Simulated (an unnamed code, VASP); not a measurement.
# Cross-check of MoS2 between VASP and the unnamed code, part 2 of 3

Aim: how closely do two programs agree when they are given the same cell, functional and k mesh? The cell is taken from a series of runs on this material, whose earlier steps may have relaxed, scaled, displaced or heated it; both programs get it as it stands.

VASP 6.6.1 and the unnamed code.

So far: The starting structure; VASP: zone-centre phonons, PBEsol, pair 1.

### Step 3. The unnamed code: zone-centre phonons, PBEsol, pair 1

Level of this step: the unnamed code beside VASP: Kohn-Sham DFT, plane waves, PBEsol (unnamed code).

The unnamed code runs on its PAW soft_1 files.

The same cell, functional and mesh now go to the unnamed code, which takes its cutoff from its data sets.

Input file input.yaml:

```yaml
crystal:
  lattice:
    - [3.2662240666, 0.0, 0.0]
    - [-1.6331120333, 2.7198394387, 0.0]
    - [0.0, 0.0, 30.0]
  atoms:
    - { symbol: Mo, position: [0.3317310188, 0.6634620376, 0.3333333333] }
    - { symbol: S, position: [0.667467824, 0.3349356479, 0.3845641649] }
    - { symbol: S, position: [0.667467824, 0.3349356479, 0.2821025018] }
  periodic: [true, true, false]
kpoints:
  mp_grid: { grid: [12, 12, 1] }
hamiltonian:
  xc: pbesol
  pseudopotentials: { kind: paw, paw: { folder: soft_1 }, xc_functional: pbe }
scf:
  occupations: { method: fixed }
output:
  eigenvalues: true
phonons:
  method: dfpt
```

The run is started by

```sh
> dft run input.yaml --threads 4 --pin off --max-ram 16384MiB --backend cpu --events-out ev --progress --plain --runs-dir out
```

Numbers of over 12 decimals in the logs are rounded to 6 here.

Output:

```text
zone centre: on kpoints.mp_grid the ground state, and the responses unless they are solved on pairs of k-points, stand on 43 of the mesh's 144 k-points, reduced under 2 symmetry operations, with k and −k counted as one. Each operation leaves every solved displacement unchanged or reverses it
Engine: dft, x86_64-unknown-linux-gnu
Pseudopotentials: kind: paw
Pseudopotential: Mo, paw, valence charge 14, recommended cutoff 420 eV (normal), soft_1/Mo.paw
Pseudopotential: S, paw, valence charge 6, recommended cutoff 420 eV (normal), soft_1/S.paw
Functional definition: PBEsol
  exchange = pbesol_x
  correlation = pbesol_c
Crystal: 3 atoms, lattice volume = 266.508 Å³
Basis set: ecut = 420 eV, 5265 PW (Γ), exchange–correlation on 48×48×432 points (8 copies of the dense FFT grid, shifted against one another)
Bands: 17, of which v1, the nominal top of the filled ones, is band 13 counted from 1 (12 counted from 0)
Symmetry: 4 space group operations
k-points: 43 of 144 (irreducible under 2 space group operations, time reversal used)
Non-local potential: Mo, projectors of the file, l = 0: 3, l = 1: 2, l = 2: 2, l = 3: 1
Non-local potential: S, projectors of the file, l = 0: 2, l = 1: 2, l = 2: 1
PAW form: soft (Blöchl's): semilocal exchange-correlation on the pseudo side does not see the compensation charge
PAW frozen core: Mo, regenerated for the run's functional, and the local potential with it (the file was generated under x = pbe(κ = 0.804, μ = 0.219515), c = pbe(β = 0.066725))
PAW frozen core: S, regenerated for the run's functional, and the local potential with it (the file was generated under x = pbe(κ = 0.804, μ = 0.219515), c = pbe(β = 0.066725))
PAW one-centre angular grid: Mo, 590 points (default); XC on 64 Gauss nodes
PAW one-centre angular grid: S, 110 points (default); XC on 64 Gauss nodes
Initial density: superposition of atomic densities (neutral atoms: chi_scale 0, normalization atom)
Initial wavefunctions: pseudopotential atomic-orbital guess
Functional: x = pbesol(κ = 0.804, μ = 0.123457), c = pbesol(β = 0.046)
SCF iter   1: F=—  HF=-6671.627821 eV  |F-HF|=—  |Δ(HF+E_count)|=         —  Δρ=3.97e-2  dr2=6.39e0  ethr=3.10e-3  ⟨swp⟩=7.7  Hψ=5316  notcnv=0  defer=56
preconditioner: auto → none  [insulator: Δε(μ)=1.608 eV  Ē_g=8.896 eV  n_scr=16 (ndim 8)  ℏωp=9.7 eV  f_vac=0.761  ε∞_Penn≈2.2]
SCF iter   2: F=—  HF=-6673.018291 eV  |F-HF|=—  |Δ(HF+E_count)|=    1.39e0  Δρ=5.54e-2  dr2=2.25e1  ethr=3.10e-3  ⟨swp⟩=5.9  Hψ=3033  notcnv=0  defer=66  recentre
SCF iter   3: F=—  HF=-6670.425795 eV  |F-HF|=—  |Δ(HF+E_count)|=    2.59e0  Δρ=1.96e-2  dr2=1.56e0  ethr=3.10e-3  ⟨swp⟩=6.0  Hψ=2705  notcnv=0  defer=76
SCF iter   4: F=—  HF=-6670.126746 eV  |F-HF|=—  |Δ(HF+E_count)|=   2.99e-1  Δρ=5.10e-3  dr2=3.19e-2  ethr=3.10e-3  ⟨swp⟩=4.0  Hψ=2035  notcnv=0  defer=73
SCF iter   5: F=—  HF=-6670.120765 eV  |F-HF|=—  |Δ(HF+E_count)|=   5.98e-3  Δρ=9.74e-4  dr2=3.78e-3  ethr=1.23e-4  ⟨swp⟩=3.7  Hψ=1780  notcnv=0  defer=85
SCF iter   6: F=—  HF=-6670.119996 eV  |F-HF|=—  |Δ(HF+E_count)|=   7.70e-4  Δρ=1.22e-4  dr2=2.50e-5  ethr=1.46e-5  ⟨swp⟩=4.0  Hψ=1755  notcnv=0  defer=85
SCF iter   7: F=—  HF=-6670.119987 eV  |F-HF|=—  |Δ(HF+E_count)|=   8.83e-6  Δρ=3.21e-5  dr2=1.66e-6  ethr=9.60e-8  ⟨swp⟩=4.3  Hψ=1879  notcnv=0  defer=85
SCF iter   8: F=—  HF=-6670.119979 eV  |F-HF|=—  |Δ(HF+E_count)|=   7.71e-6  Δρ=5.80e-6  dr2=6.85e-8  ethr=6.39e-9  ⟨swp⟩=3.2  Hψ=1505  notcnv=0  defer=84
SCF iter   9: F=—  HF=-6670.119979 eV  |F-HF|=—  |Δ(HF+E_count)|=   3.50e-9  Δρ=1.17e-6  dr2=4.66e-9  ethr=2.63e-10  ⟨swp⟩=3.9  Hψ=1695  notcnv=0  defer=84
SCF iter  10: F=-6670.119979 eV  HF=-6670.119979 eV  |F-HF|=2.91e-11  |Δ(HF+E_count)|=  4.29e-10  Δρ=1.67e-7  dr2=6.22e-11  ethr=1.00e-12  ⟨swp⟩=21.3  Hψ=10507  notcnv=0
SCF 1 converged in 10 iterations: F = -6670.119979 eV  dr2 = 6.22e-11
  greatest PAW one-centre occupation: 0.999 electrons in one spin orbital (limit 2), on the Mo atom at site 0 (counted from 0), in its partial waves of l = 0
DFPT response loops at Γ: preconditioner auto → none (the input reference at scf.mixing.eps_inf says where Resta's filter doesn't serve); β = 0.50; Broyden in place of MSR1
SCF converged after 10 iterations
Free energy (F): -6670.119979 eV
Harris-Foulkes:  -6670.119979 eV  (|F-HF|=2.91e-11)
Internal energy: -6670.119979 eV  (E = F + TS)
E sigma→0 (E₀):  -6670.119979 eV
Fermi energy:    -5.884272 eV
--- Per-component energies (eV) ---
  E_band       = -577.659457
  E_kinetic    = 632.824707
  E_local      = -43718.013473  (includes V_loc(G=0)·N_el)
  E_nonlocal   = 219.012693
  E_hartree    = 21426.183303
  E_xc         = -351.087124
  E_vxc        = -384.164315  (∫ρ·V_xc dr)
  E_paw        = -4338.513057  (= ΣΔE_a)
  E_vpaw       = -179.685705  (= ΣTr[D̂ρ^β])
  E_aug_tail   = 0.000042  (compensation charges beyond the density's cutoff)
  E_ewald      = 19459.139730
  E_core_change = 0.333199  (= ΣΔE_core)
  E_smearing   = -0.000000  (= −TS)
  E_closure    = 0.000000  (closes the sum)
  Σ components = -6670.119979   (vs F -6670.119979, Δ=0.00e0)
--- Band table (eV; the first three rows and the last of 43) ---
  k-point 0: bands = [... 9 lower, -7.7434, -7.6918, -7.4779, -5.8843, -3.3806, -3.1806, -3.1250, -2.7973]
  k-point 1: bands = [... 9 lower, -8.2081, -7.9219, -7.0984, -5.9372, -3.3564, -3.2511, -3.1815, -3.0661]
  k-point 2: bands = [... 9 lower, -8.5434, -8.3385, -6.9761, -6.1726, -3.5376, -3.5103, -3.4692, -2.7297]
  k-point 42: bands = [... 9 lower, -9.1333, -9.0507, -7.5954, -6.4734, -3.9939, -3.3672, -2.8050, -1.4179]
--- Phonons (Γ-DFPT): 6 representative perturbations + reference, on 43 of 144 k-points (Σ response iterations 29) ---
  k mesh reduced under 2 symmetry operations, with k and −k counted as one. Each operation leaves every solved displacement unchanged or reverses it
  ASR residual: 4.884e-4 → 0.000e0 eV/Å²; symmetrization residual: 1.200e-5 eV/Å²
  ASR residual per site (eV/Å²): 4.88e-4 7.42e-5 7.42e-5
  Γ frequencies (cm⁻¹): 0.00 0.00 0.00 277.51 281.93 371.31 379.25 405.85 462.74
  non-analytic LO–TO correction: not included (Born effective charges unavailable; polar crystals: no LO–TO splitting at Γ)
```

Wall time 29 s (4 threads of Intel Xeon Platinum 8488C (Sapphire Rapids), shared host); peak memory 1.1 GiB.

The column dr2 measures how far the density is from self-consistency, as an energy; F and HF (Harris–Foulkes) agree once it is small.

### Step 4. Differences

Known differences besides the potentials themselves: fixed occupations in the unnamed code, narrow Gaussian smearing in VASP; the unnamed code cuts the interaction across the vacuum, VASP repeats the sheet with a dipole correction (LDIPOL); the cutoff is 420 eV in the unnamed code and 500 eV in VASP; the unnamed code makes its cores anew for this functional, VASP keeps those of its PBE data sets. Total energies have different zeros and are not compared.

Compared:

```
                              quantity  unnamed   VASP  difference
frequency 1 of the sorted lists (cm⁻¹)     0.0  -218.2      +218.2
```

That frequency is where the two lists differ most. Here are all the zone-centre modes by rising frequency (cm⁻¹; imaginary ones negative). Three are rigid translations and should lie at zero:

```
program                                                         modes
 unnamed      0.0, 0.0, 0.0, 277.5, 281.9, 371.3, 379.2, 405.9, 462.7
   VASP  -218.2, -0.1, -0.1, 277.5, 282.0, 371.2, 379.0, 405.6, 485.1
```

Not compared: the zone-centre modes one by one (VASP has an acoustic mode far from zero). Where the cell holds vacuum, a pressure given here is an average over it and none of the material.

### Step 5. The unnamed code: zone-centre phonons, PBEsol, pair 2

Second derivatives magnify differences that forces hide, and they need a tight electronic threshold.

The cell is taken from a series of runs on this material, whose earlier steps may have relaxed, scaled, displaced or heated it; both programs get it as it stands.

input.yaml, the sections that differ from step 3:

```yaml
crystal:
  lattice:
    - [3.1406000642, 0.0, 0.0]
    - [-1.5703000321, 2.8286330163, 0.0]
    - [0.0, 0.0, 30.0]
  atoms:
    - { symbol: Mo, position: [0.3346862823, 0.6693725646, 0.3333333333] }
    - { symbol: S, position: [0.6659901922, 0.3319803844, 0.3845656105] }
    - { symbol: S, position: [0.6659901922, 0.3319803844, 0.2821010561] }
  periodic: [true, true, false]
# kpoints, hamiltonian, scf, output, phonons: as in step 3
```

Output:

```text
[...]
Crystal: 3 atoms, lattice volume = 266.508 Å³
Basis set: ecut = 420 eV, 5241 PW (Γ), exchange–correlation on 48×48×432 points (8 copies of the dense FFT grid, shifted against one another)
Bands: 17, of which v1, the nominal top of the filled ones, is band 13 counted from 1 (12 counted from 0)
Symmetry: 4 space group operations
k-points: 43 of 144 (irreducible under 2 space group operations, time reversal used)
[...]
k-point 2: bands = [... 9 lower, -8.1659, -7.9843, -7.0778, -6.2750, -3.7529, -3.4844, -3.1694, -2.5978]
  k-point 42: bands = [... 9 lower, -9.2702, -8.8534, -7.4968, -6.6923, -3.7965, -3.0707, -2.9509, -1.3971]
[...]
ASR residual: 2.472e-4 → 0.000e0 eV/Å²; symmetrization residual: 4.663e-6 eV/Å²
  ASR residual per site (eV/Å²): 2.47e-4 5.90e-5 5.90e-5
  Γ frequencies (cm⁻¹): 0.00 0.00 0.00 276.43 282.91 369.91 381.31 405.22 462.68
[...]
[key lines of the parts left out:]
SCF converged after 10 iterations
Free energy (F): -6670.118962 eV
Fermi energy:    -5.886058 eV
```

Wall time 27 s (4 threads of Intel Xeon Platinum 8488C (Sapphire Rapids), shared host); peak memory 1.1 GiB.

### Step 6. VASP: zone-centre phonons, PBEsol, pair 2

The same cell, functional and mesh now go to VASP, with its own data sets.

Input file INCAR:

```
SYSTEM = MoS2
PREC = Accurate
ENCUT = 500
EDIFF = 1E-08
NELM = 120
ISMEAR = 0
SIGMA = 0.01
LREAL = .FALSE.
ALGO = Normal
GGA = PS
NBANDS = 19
LASPH = .TRUE.
LORBIT = 11
LWAVE = .FALSE.
LCHARG = .FALSE.
ISIF = 2
LDIPOL = .TRUE.
IDIPOL = 3
DIPOL = 0.5 0.5 0.333
LVHAR = .TRUE.
IBRION = 8
GGA_COMPAT = .FALSE.
EFERMI = MIDGAP
NELMDL = -8
KPAR = 2
```

Input file POSCAR:

```
MoS2
1.0
    3.1406000642      0.0000000000      0.0000000000
   -1.5703000321      2.8286330163      0.0000000000
    0.0000000000      0.0000000000     30.0000000000
Mo S
1 2
Direct
    0.3346862823      0.6693725646      0.3333333333
    0.6659901922      0.3319803844      0.3845656105
    0.6659901922      0.3319803844      0.2821010561
```

Input file KPOINTS:

```
Automatic mesh
0
Gamma
12 12 1
0 0 0
```

Potentials, in the order of the species: Mo_sv and S (PBE family, release 64).

The run is started by

```sh
> mpirun -np 2 vasp_std
```

Output:

```text
[banner, memory and clock lines left out]
running    2 mpi-ranks, on    1 nodes
[...]
[... a notice as in an earlier step ...]

 LDA part: xc-table for (Slater+PW92), standard interpolation
 POSCAR, INCAR and KPOINTS ok, starting setup
[...]
entering main loop
       N       E                     dE             d eps       ncg     rms          rms(c)
DAV:   1     0.145434367284E+03    0.14543E+03   -0.12621E+04  2314   0.992E+02
DAV:   2    -0.119232763416E+02   -0.15736E+03   -0.15332E+03  2312   0.212E+02
DAV:   3    -0.247460591216E+02   -0.12823E+02   -0.12771E+02  2277   0.562E+01
DAV:   4    -0.249057729156E+02   -0.15971E+00   -0.15920E+00  2153   0.700E+00
[...]
DAV:  28    -0.233700495161E+02   -0.69954E-07    0.51923E-10  1254   0.547E-05    0.406E-05
DAV:  29    -0.233700495345E+02   -0.18436E-07    0.70178E-10  1126   0.351E-05    0.123E-05
DAV:  30    -0.233700495383E+02   -0.38572E-08    0.75956E-10  1057   0.185E-05
   1 F= -.23370050E+02 E0= -.23370050E+02  d E =0.000000E+00
[...]
RMM:  11    -0.931770629885E-01    0.43069E-06    0.16430E-08  2927   0.104E-04    0.123E-05
RMM:  12    -0.931771807206E-01   -0.11773E-06    0.89276E-08  3029   0.634E-05    0.513E-06
RMM:  13    -0.931771731608E-01    0.75598E-08    0.59831E-08  3056   0.543E-05    0.201E-06
 first order change of Fermi-energy  -0.39141E-01
 force on displaced ion       2 direction 2 :   0.000  -9.402   0.605
 Linear response progress:
  Degree of freedom:   6/  6
       N       E                     dE             d eps       ncg     rms          rms(c)
RMM:   1    -0.206328496876E+00   -0.20633E+00   -0.28079E-01  4251   0.227E+00
RMM:   2    -0.151297257178E+00    0.55031E-01   -0.26080E-02  2763   0.789E-01    0.399E-01
RMM:   3    -0.146812494326E+00    0.44848E-02   -0.18647E-02  2826   0.455E-01    0.303E-01
RMM:   4    -0.145549816601E+00    0.12627E-02   -0.13419E-03  2509   0.167E-01    0.157E-01
[...]
RMM:  24    -0.146232550860E+00   -0.51386E-07   -0.11534E-08  2772   0.585E-05    0.323E-07
RMM:  25    -0.146232584156E+00   -0.33296E-07   -0.33640E-08  2764   0.580E-05    0.394E-07
RMM:  26    -0.146232593661E+00   -0.95058E-08   -0.58676E-08  2513   0.575E-05    0.176E-07
 first order change of Fermi-energy   0.29871E+00
 force on displaced ion       2 direction 3 :   0.000   0.610 -10.105
 Linear response finished
```

Parts of OUTCAR (step 6):

```text
  Total       -0.6731141     -2.7627225     -0.0196559      0.0000000      0.0000000      0.0000000
  in kB       -4.0465860    -16.6087657     -0.1181664      0.0000000      0.0000000      0.0000000
  external PRESSURE =      -6.9245060 kB  Pullay stress =       0.0000000 kB

 POSITION                                       TOTAL-FORCE (eV/Angst)
 -----------------------------------------------------------------------------------
     -0.00000      1.89341     10.00000        -0.000000     -0.000904      0.000000
      1.57030      0.93905     11.53697         0.000000      0.000452      0.001189
      1.57030      0.93905      8.46303         0.000000      0.000452     -0.001189
 -----------------------------------------------------------------------------------
    total drift:                               -0.000000     -0.000043      0.000052

[... 1 part as in an earlier step ...]

[... 1 further part left out ...]
```

### Step 7. Differences

The two programs side by side:

```
                              quantity  unnamed   VASP  difference
frequency 1 of the sorted lists (cm⁻¹)     0.0  -218.3      +218.3
```

That frequency is where the two lists differ most. Here are all the zone-centre modes by rising frequency (cm⁻¹; imaginary ones negative). Three are rigid translations and should lie at zero:

```
program                                                         modes
 unnamed      0.0, 0.0, 0.0, 276.4, 282.9, 369.9, 381.3, 405.2, 462.7
   VASP  -218.3, -0.1, -0.1, 276.6, 282.7, 369.8, 381.0, 404.9, 485.0
```

Not compared: the zone-centre modes one by one (VASP has an acoustic mode far from zero). Where the cell holds vacuum, a pressure given here is an average over it and none of the material.

### Going back: the dipole correction in a response run

The input of VASP's phonon run in step 6 combines linear response (IBRION = 8) with the dipole correction (LDIPOL). VASP doesn't warn of that, but in this version the combination can spoil the modes that move atoms along the normal. The modes show it: a free slab can be moved in any direction at no cost, so three of them must be zero, yet only two lie within 10 cm⁻¹ of zero.

The rerun leaves the dipole correction out. Changes to INCAR:

```diff
-LDIPOL = .TRUE.
-IDIPOL = 3
-DIPOL = 0.5 0.5 0.333
-LVHAR = .TRUE.
-KPAR = 2
+KPAR = 8
```

KPAR shares the k points among the ranks. The runs of the test:

| run | LDIPOL |
| --- | --- |
| first run | on |
| rerun | off |
| finite displacements | on |

The modes in cm⁻¹, with imaginary ones negative and each column sorted, so that a row need not be the same vibration throughout:

| no. | first run | rerun | finite displacements | unnamed code, unchanged |
| --- | --- | --- | --- | --- |
| 1 | -218.3 | -0.1 | -0.1 | 0.0 |
| 2 | -0.1 | -0.1 | 0.0 | 0.0 |
| 3 | -0.1 | 0.0 | 0.0 | 0.0 |
| 4 | 276.6 | 276.3 | 276.2 | 276.4 |
| 5 | 282.7 | 282.7 | 282.7 | 282.9 |
| 6 | 369.8 | 369.8 | 369.7 | 369.9 |
| 7 | 381.0 | 381.0 | 381.0 | 381.3 |
| 8 | 404.9 | 404.7 | 404.7 | 405.2 |
| 9 | 485.0 | 462.6 | 462.7 | 462.7 |

Finite displacements (IBRION = 6) are an independent check, and do work with the dipole correction. Row by row, the rerun and that check differ by at most 0.2 cm⁻¹. The first run was on 2 MPI ranks of Intel Xeon 6975P-C (Granite Rapids), shared host. The new runs used another build of VASP 6.6.1, on 8 MPI ranks of AMD EPYC (Zen 4) in a virtual machine, shared host.

Other runs of this study shared this setting, and were rerun too (modes are numbered from the lowest):

| run | quantity | first | rerun |
| --- | --- | --- | --- |
| PBEsol phonon run, first cell vector 3.266 Å | mode 1 (cm⁻¹) | -218.2 | -0.1 |
|  | mode 9 (cm⁻¹) | 485.1 | 462.7 |

Row by row, the first run and the rerun differ most at no. 1 (-218.3 against -0.1 cm⁻¹) and no. 9 (485.0 against 462.6 cm⁻¹). Row by row, the rerun and the unnamed code differ by at most 0.6 cm⁻¹. These values supersede the first ones. Other numbers and conclusions above still rest on the first settings, and may be off too.

(Continued in part 3 of 3.)

[Lines on the potential files, build, host, timing and source positions are cut from VASP's logs without a mark.]

[Logs are printed without paths, hosts, clocks, repeated set-up lines and the standing remarks that a program may print on its own settings, such as how far it seeks lower states.]

[Hosts, paths, dates, database ids (printed as entryN), source tags and the programs' standing remarks are cut or masked in the printed files.]

[VASP runs that did not converge can be left out without a line of their own.]
